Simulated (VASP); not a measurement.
# Al8H in VASP: relaxation of the atoms with PBE

Aim: the relaxation of the atoms of Al8H with PBE.

Everything below comes from runs of VASP 6.6.1. Logs are shortened: lines on timing, memory, paths and dates and some standing lists are left out, and cuts for length are marked.

### 1 The cell of the first run

The cell holds a slab with vacuum, 9 atoms: a = 2.854 Å, b = 2.854 Å, c = 31.976 Å, α = 90.00°, β = 90.00°, γ = 120.00°.

### 2 Relaxation of the atoms, PBE

Contents of INCAR:

```
PREC     = Accurate       # precision mode
ENCUT    = 520            # plane-wave cutoff, eV
EDIFF    = 1E-6           # SCF threshold, eV
ISMEAR   = 0              # smearing method
SIGMA    = 0.1            # smearing width, eV
LREAL    = False          # projectors in reciprocal space
LASPH    = True           # aspherical terms in the spheres
NELM     = 60             # most SCF steps
ALGO     = Normal         # electronic algorithm
ISIF     = 2              # what is computed and relaxed
LWAVE    = False          # write WAVECAR
LCHARG   = False          # write CHGCAR
LDIPOL   = True         
IDIPOL   = 3            
DIPOL    = 0.5 0.5 0.415
GGA      = PE             # functional
IBRION   = 2              # ionic algorithm
NSW      = 50             # ionic steps
EDIFFG   = -0.025         # ionic threshold
```

Contents of KPOINTS:

```
Automatic mesh
0
Gamma
  9 9 1
```

Contents of POSCAR:

```
Al8H
1.0
    2.8543223330      0.0000000000      0.0000000000
   -1.4271611665      2.4719156510      0.0000000000
    0.0000000000      0.0000000000     31.9760593533
Al H
8 1
Selective dynamics
Direct
    0.3333333333      0.6666666667      0.1250935882  F F F
    0.0000000000      0.0000000000      0.1984546650  F F F
    0.6666666667      0.3333333333      0.2718157419  F F F
    0.0000000000      0.0000000000      0.3451768186  F F F
    0.3333333333      0.6666666667      0.4179469871  F F F
    0.0000000000      0.0000000000      0.4916851455  F F F
    0.6666666667      0.3333333333      0.5654358086  F F F
    0.0000000000      0.0000000000      0.6403559340  T T T
    0.3333333333      0.1666666667      0.6777829759  F F T
```

Potentials or basis: VASP PAW PBE potentials, release 64 (Al, H).

On the command line:

```console
$ cat potpaw_PBE.64/Al/POTCAR potpaw_PBE.64/H/POTCAR > POTCAR
$ mpirun -np 1 vasp_std > vasp.out
```

OUTCAR:

```text
PREC = Accurate
   ENCUT = 520
   EDIFF = 1E-6
   ISMEAR = 0
   LREAL = False
   LASPH = True
   NELM = 60
   ISIF = 2
   GGA = PE
   IBRION = 2
   NSW = 50
   EDIFFG = -0.025

 ion  position               nearest neighbor table
   1  0.333  0.667  0.125-   2 2.87   2 2.87   2 2.87
   2  0.000  0.000  0.198-   1 2.87   1 2.87   1 2.87   3 2.87   3 2.87   3 2.87
   3  0.667  0.333  0.272-   4 2.87   4 2.87   4 2.87   2 2.87   2 2.87   2 2.87
   4  0.000  0.000  0.345-   5 2.85   5 2.85   5 2.85   3 2.87   3 2.87   3 2.87
   5  0.333  0.667  0.418-   4 2.85   4 2.85   4 2.85   6 2.88   6 2.88   6 2.88
   6  0.000  0.000  0.492-   5 2.88   5 2.88   5 2.88   7 2.88   7 2.88   7 2.88
   7  0.667  0.333  0.565-   6 2.88   6 2.88   6 2.88   8 2.91   8 2.91   8 2.91
   8  0.000  0.000  0.640-   9 1.45   7 2.91   7 2.91   7 2.91
   9  0.333  0.167  0.678-   8 1.45

  LATTYP: Found a hexagonal cell.
 ALAT       =     2.8543223330
 C/A-ratio  =    11.2026798738

  Lattice vectors:

 A1 = (   2.8543223330,   0.0000000000,   0.0000000000)
 A2 = (  -1.4271611665,   2.4719156510,   0.0000000000)
 A3 = (   0.0000000000,   0.0000000000,  31.9760593533)

Analysis of symmetry for initial positions (statically):
=====================================================================
 Subroutine PRICEL returns:
 Original cell was already a primitive cell.

 Routine SETGRP: Setting up the symmetry group for a
 hexagonal supercell.

 Subroutine GETGRP returns: Found  2 space group operations
 (whereof  2 operations were pure point group operations)
 out of a pool of 24 trial point group operations.

The static configuration has the point symmetry C_1h.

Analysis of symmetry for dynamics (positions and initial velocities):
=====================================================================
 Subroutine PRICEL returns:
 Original cell was already a primitive cell.

 Routine SETGRP: Setting up the symmetry group for a
 hexagonal supercell.

 Subroutine GETGRP returns: Found  2 space group operations
 (whereof  2 operations were pure point group operations)
 out of a pool of 24 trial point group operations.

The dynamic configuration has the point symmetry C_1h.

Analysis of constrained symmetry for selective dynamics:
=====================================================================
 Subroutine PRICEL returns:
 Original cell was already a primitive cell.

 Routine SETGRP: Setting up the symmetry group for a
 hexagonal supercell.

 Subroutine GETGRP returns: Found  2 space group operations
 (whereof  2 operations were pure point group operations)
 out of a pool of 24 trial point group operations.

The constrained configuration has the point symmetry C_1h.

 Subroutine INISYM returns: Found  2 space group operations
 (whereof  2 operations are pure point group operations),
 and found     1 'primitive' translations

----------------------------------------------------------------------------------------

                                     Primitive cell

  volume of cell :     225.6117

  direct lattice vectors                    reciprocal lattice vectors
     2.854322333  0.000000000  0.000000000     0.350345856  0.202272274  0.000000000
    -1.427161166  2.471915651  0.000000000     0.000000000  0.404544548  0.000000000
     0.000000000  0.000000000 31.976059353     0.000000000  0.000000000  0.031273397

  length of vectors
     2.854322333  2.854322333 31.976059353     0.404544548  0.404544548  0.031273397

  position of ions in fractional coordinates (direct lattice)
     0.333333333  0.666666667  0.125093588
     0.000000000  0.000000000  0.198454665
     0.666666667  0.333333333  0.271815742
     0.000000000  0.000000000  0.345176819
     0.333333333  0.666666667  0.417946987
     0.000000000  0.000000000  0.491685145
     0.666666667  0.333333333  0.565435809
     0.000000000  0.000000000  0.640355934
     0.333333333  0.166666667  0.677782976

  ion indices of the primitive-cell ions
   primitive index   ion index
                 1           1
                 2           2
                 3           3
                 4           4
                 5           5
                 6           6
                 7           7
                 8           8
                 9           9

----------------------------------------------------------------------------------------

 KPOINTS: Automatic mesh

Automatic generation of k-mesh.
 Grid dimensions read from file:
 generate k-points for:    9    9    1

 Generating k-lattice:

  Cartesian coordinates                     Fractional coordinates (reciprocal lattice)
     0.038927317  0.022474697  0.000000000     0.111111111  0.000000000  0.000000000
     0.000000000  0.044949394  0.000000000     0.000000000  0.111111111  0.000000000
     0.000000000  0.000000000  0.031273397     0.000000000  0.000000000  1.000000000

  Length of vectors
     0.044949394  0.044949394  0.031273397

  Shift w.r.t. Gamma in fractional coordinates (k-lattice)
     0.000000000  0.000000000  0.000000000

 Subroutine IBZKPT returns following result:
 ===========================================

 Found     25 irreducible k-points:

 Following reciprocal coordinates:
            Coordinates               Weight
  0.000000  0.000000  0.000000      1.000000
  0.111111  0.000000  0.000000      2.000000
  0.000000  0.111111  0.000000      4.000000
  0.222222  0.000000  0.000000      2.000000
  0.000000  0.222222  0.000000      4.000000
  0.333333  0.000000  0.000000      2.000000
[... 16 lines left out ...]
 -0.222222 -0.444444  0.000000      4.000000
  0.444444  0.333333  0.000000      4.000000
   k-points           NKPTS =     25   k-points in BZ     NKDIM =     25   number of bands    NBANDS=     17
   number of dos      NEDOS =    301   number of ions     NIONS =      9
   total plane-waves  NPLWV = 138240
   dimension x,y,z NGX =    24 NGY =   24 NGZ =  240
   dimension x,y,z NGXF=    48 NGYF=   48 NGZF=  480
   ions per type =               8   1
   NGX,Y,Z   is equivalent  to a cutoff of  13.98, 13.98, 12.48 a.u.
   NGXF,Y,Z  is equivalent  to a cutoff of  27.96, 27.96, 24.96 a.u.
 SYSTEM =  unknown system
   PREC   = accura    normal or accurate (medium, high low for compatibility)
   ISTART =      0    job   : 0-new  1-cont  2-samecut
   ICHARG =      2    charge: 1-file 2-atom 10-const
   ISPIN  =      1    spin polarized calculation?
   LNONCOLLINEAR =      F non collinear calculations
   LSORBIT =      F    spin-orbit coupling
   LASPH  =      T    aspherical Exc in radial PAW
   ENCUT  =  520.0 eV  38.22 Ry    6.18 a.u.   5.31  5.31 59.45*2*pi/ulx,y,z
   NELM   =     60;   NELMIN=  2; NELMDL= -5     # of ELM steps
   EDIFF  = 0.1E-05   stopping-criterion for ELM
   LREAL  =      F    real-space projection
   EDIFFG = -.3E-01   stopping-criterion for IOM
   NSW    =     50    number of steps for IOM
   IBRION =      2    ionic relax: 0-MD 1-quasi-New 2-CG
   NFREE  =      1    steps in history (QN), initial steepest desc. (CG)
   ISIF   =      2    stress and relaxation
   ISYM   =      2    0-nonsym 1-usesym 2-fastsym
   POTIM  = 0.5000    time-step for ionic-motion
   TEBEG  =    0.0;   TEEND  =   0.0 temperature during run
   PSTRESS=    0.0 pullay stress
   NELECT =      25.0000    total number of electrons
   NUPDOWN=      -1.0000    fix difference up-down
   EMIN   =  10.00;   EMAX   =-10.00  energy-range for DOS
   EFERMI =   0.00;   METHOD = LEGACY
   ISMEAR =     0;   SIGMA  =   0.10  broadening in eV -4-tet -1-fermi 0-gaus
   EFERMI_NEDOS =   21; number of points for ismear=-14 and -15
   IALGO  =     38    algorithm
   IMIX   =      4    mixing-type and parameters
     AMIX     =   0.40;   BMIX     =  1.00
     AMIX_MAG =   1.60;   BMIX_MAG =  1.00
  volume/ion in A,a.u.               =      25.07       169.17
  Fermi-wavevector in a.u.,A,eV,Ry     =   0.786323  1.485935  8.412534  0.618304
  Thomas-Fermi vector in A             =   1.890838
   LORBIT       =      0    0 simple, 1 ext, 2 COOP (PROOUT), +10 PAW based schemes
   GGA     = PE    functional components
   LHFCALC =     F    Hartree Fock is set to
   AEXX    =    0.0000 exact exchange contribution
   IVDW    =     0    specifies the selected vdW correction
   LEPSILON=     F    determine dielectric tensor
   LRPA    =     F    only Hartree local field effects (RPA)
 conjugate gradient relaxation of ions
 non-spin polarized calculation
 Gauss-broadening in eV      SIGMA  =   0.10
  energy-cutoff  :      520.00
  volume of cell :      225.61
 maximum number of plane-waves:      6109
 NGX is ok and might be reduce to    24
   NGX = 11   NGY = 11   NGZ =119

 dipolmoment           0.000000      0.000000     -0.063060 electrons x Angstroem

--------------------------------------- Ionic step        1  -------------------------------------------

 number of electron      25.0000000 magnetization

 Free energy of the ion-electron system (eV)
  ---------------------------------------------------
  ext. energy  EPLUGINS =         0.00000000
  ---------------------------------------------------
  free energy    TOTEN  =       -31.82775188 eV

  energy without entropy =      -31.80439252  energy(sigma->0) =      -31.81607220

------------------------ aborting loop because EDIFF is reached ----------------------------------------

  FORCE on cell =-STRESS in cart. coord.  units (eV):
  Direction    XX          YY          ZZ          XY          YZ          ZX
  --------------------------------------------------------------------------------------
  -------------------------------------------------------------------------------------
  Total       -0.3495261     -0.5838910      3.3978281      0.2029659      1.0150134      1.7580547
  in kB       -2.4821533     -4.1464910     24.1296145      1.4413588      7.2080991     12.4847936
  external PRESSURE =       5.8336567 kB  Pullay stress =       0.0000000 kB
[... 110 lines left out ...]
  FREE ENERGIE OF THE ION-ELECTRON SYSTEM (eV)
  ---------------------------------------------------
  free  energy   TOTEN  =       -32.0768948686 eV

  energy  without entropy=      -32.0516885548  energy(sigma->0) =      -32.06429171

[... ionic steps 4 to 8 ...]

--------------------------------------- Ionic step        9  -------------------------------------------

 number of electron      25.0000000 magnetization

------------------------ aborting loop because EDIFF is reached ----------------------------------------
[... 81 lines left out ...]
--------------------------------------- Ionic step       11  -------------------------------------------

 number of electron      25.0000000 magnetization

 dipolmoment           0.000000      0.000000      0.036667 electrons x Angstroem

 Free energy of the ion-electron system (eV)
  ---------------------------------------------------
  ext. energy  EPLUGINS =         0.00000000
  ---------------------------------------------------
  free energy    TOTEN  =       -32.07937555 eV

  energy without entropy =      -32.05501772  energy(sigma->0) =      -32.06719663

 E-fermi :   2.8969     XC(G=0):  -6.6682

 val. band max:        2.8965464293   @ k =   0.3333   0.2222   0.0000
 cond. band min:       2.9366846940   @ k =   0.3333   0.2222   0.0000
 fundamental gap:      0.0401382646
 Fermi energy:         2.8969033444

 k-point     1 :       0.0000    0.0000    0.0000
  band No.  band energies     occupation
      1      -8.1562      2.00000
      2      -7.8809      2.00000
      3      -7.4754      2.00000
      4      -6.8470      2.00000
      5      -6.0934      2.00000
      6      -5.1613      2.00000
[... 457 lines left out ...]
      4      -1.4846      2.00000
      5      -0.8569      2.00000
      6      -0.1474      2.00000
[... 9 lines left out ...]
     16       2.9550      0.41137
     17       3.2525      0.00000

 [... further k-points ...]

------------------------ aborting loop because EDIFF is reached ----------------------------------------

 vacuum level on the upper side and lower side of the slab       (xc-potential included)         0.362        -0.600

  FORCE on cell =-STRESS in cart. coord.  units (eV):
  Direction    XX          YY          ZZ          XY          YZ          ZX
  --------------------------------------------------------------------------------------
  -------------------------------------------------------------------------------------
  Total       -1.2135198     -0.8598466      0.5401843     -0.3062900      0.1994546      0.3454655
  in kB       -8.6177886     -6.1061847      3.8361089     -2.1751128      1.4164234      2.4533172
  external PRESSURE =      -3.6292881 kB  Pullay stress =       0.0000000 kB
[... 24 lines left out ...]
  FREE ENERGIE OF THE ION-ELECTRON SYSTEM (eV)
  ---------------------------------------------------
  free  energy   TOTEN  =       -32.0793755467 eV

  energy  without entropy=      -32.0550177174  energy(sigma->0) =      -32.06719663

 reached required accuracy - stopping structural energy minimisation

 vacuum level on the upper side and lower side of the slab         7.812         6.832
```

Run time: 16 min. Hardware: 1 thread of Intel Xeon Platinum 8259CL at 2.50GHz (Skylake/Cascade Lake), shared host; peak memory 0.42 GiB.

What came out:

- Free energy: -32.0794 eV
- Energy gained by relaxing: 28.0 meV/atom
- Ionic steps: 11

Step by step:
```csv
step,energy change (eV),largest force on free atoms (eV/Å),pressure (GPa)
1,0.0000,2.9687,0.58
2,-0.2348,0.5736,-0.34
3,-0.2491,0.0528,-0.21
4,-0.2491,0.0752,-0.22
5,-0.2494,0.0705,-0.22
6,-0.2500,0.0573,-0.24
7,-0.2509,0.0340,-0.28
8,-0.2516,0.0355,-0.36
9,-0.2516,0.0323,-0.35
10,-0.2515,0.0625,-0.38
11,-0.2516,0.0179,-0.36
```

Final structure:
```yaml
crystal:
  lattice:
    - [2.85432, 0.00000, 0.00000]
    - [-1.42716, 2.47192, 0.00000]
    - [0.00000, 0.00000, 31.97606]
  atoms:
    - { symbol: Al, position: [0.33333, 0.66667, 0.12509] }
    - { symbol: Al, position: [0.00000, 0.00000, 0.19845] }
    - { symbol: Al, position: [0.66667, 0.33333, 0.27182] }
    - { symbol: Al, position: [0.00000, 0.00000, 0.34518] }
    - { symbol: Al, position: [0.33333, 0.66667, 0.41795] }
    - { symbol: Al, position: [0.00000, 0.00000, 0.49169] }
    - { symbol: Al, position: [0.66667, 0.33333, 0.56544] }
    - { symbol: Al, position: [0.96152, 0.98076, 0.63883] }
    - { symbol: H, position: [0.33333, 0.16667, 0.68179] }
```

Caveat: the highest band isn't always empty, so the run may have too few bands.

A closer look at the VASP input:

There is a warning in the output of the VASP run above:

```
Your highest band is occupied at some k-points! Unless you are
performing a calculation for an insulator or semiconductor, without
unoccupied bands, you have included TOO FEW BANDS!! Please increase
the parameter NBANDS in file INCAR to ensure that the highest band
is unoccupied at all k-points. It is always recommended to include
a few unoccupied bands to accelerate the convergence of
molecular-dynamics runs (even for insulators or semiconductors),
since the presence of unoccupied bands improves wavefunction
prediction and helps to suppress 'band-crossings'.
```

With 17 bands the highest one wasn't always empty. A run without an empty band can't tell whether further states should be occupied, and if they should, its results are off.

The run was repeated with this line in the INCAR, all else as before:

```
NBANDS = 24
```

The warning no longer appears.

|  | first run | second run |
| --- | --- | --- |
| energy per atom, σ → 0 (eV) | -3.5630 | -3.5630 |
| pressure (GPa) | -0.36 | -0.36 |

Here the values hardly move, which could only be known by checking.

Both runs used VASP 6.6.1, the later one in a build with local bug fixes. The second took 14 min on one core of an Intel Xeon 6975P-C, on a shared host.
